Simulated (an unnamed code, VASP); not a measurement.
Hf in VASP and in the unnamed code

```xyz
4
Lattice="4.6947 0.0000 0.0000 0.0000 4.6947 0.0000 0.0000 0.0000 4.6947" Properties=species:S:1:pos:R:3 pbc="T T T"
Hf    0.1408    0.1408    0.1408
Hf    2.2065    4.5539    2.4882
Hf    2.4882    2.2065    4.5539
Hf    4.5539    2.4882    2.2065
```

Alike in both runs: task relaxation of cell and atoms; functional PBE; k mesh 4 × 4 × 4; occupations gaussian, width 0.1 eV; no spin polarisation.

```csv
,VASP,unnamed code
version,VASP 6.6.1,unnamed code
potentials or method,"VASP PAW PBE potentials, release 64 (Hf_pv), cutoff 600 eV","scalar-relativistic, plane waves, PAW"
valence electrons in the cell,40,104
```

```tsv
	VASP	unnamed code	unnamed code less VASP
gap on the k mesh at the Fermi level, each at its own relaxed structure (eV)	none	none	-
relaxed volume (Å³/atom)	22.52	22.61	+0.094
relaxed cell length with the largest relative difference (Å)	4.482	4.489	+0.0062
```

A gap of «none» marks a metal or a gap that the smearing closes. VASP's potentials hold 40 valence electrons a cell and the unnamed code's 104, so a difference there can come from the potentials and not from the codes.

Neither program's run includes spin-orbit coupling.

A second look at the settings:

There is a warning in the output of the VASP run above:

```
Your highest band is occupied at some k-points! Unless you are
performing a calculation for an insulator or semiconductor, without
unoccupied bands, you have included TOO FEW BANDS!! Please increase
the parameter NBANDS in file INCAR to ensure that the highest band
is unoccupied at all k-points. It is always recommended to include
a few unoccupied bands to accelerate the convergence of
molecular-dynamics runs (even for insulators or semiconductors),
since the presence of unoccupied bands improves wavefunction
prediction and helps to suppress 'band-crossings'.
```

With 24 bands the highest one wasn't always empty. A run without an empty band can't tell whether further states should be occupied, and if they should, its results are off.

The run was repeated with this line in the INCAR, and nothing else changed:

```
NBANDS = 34
```

The warning no longer appears.

|  | first run | second run |
| --- | --- | --- |
| relaxed volume per atom (Å³) | 22.52 | 22.52 |
| relaxed length of the first cell vector (Å) | 4.482 | 4.482 |

Here the values hardly move, which could only be known by checking.

Both runs used VASP 6.6.1, the later one in a build with local bug fixes.
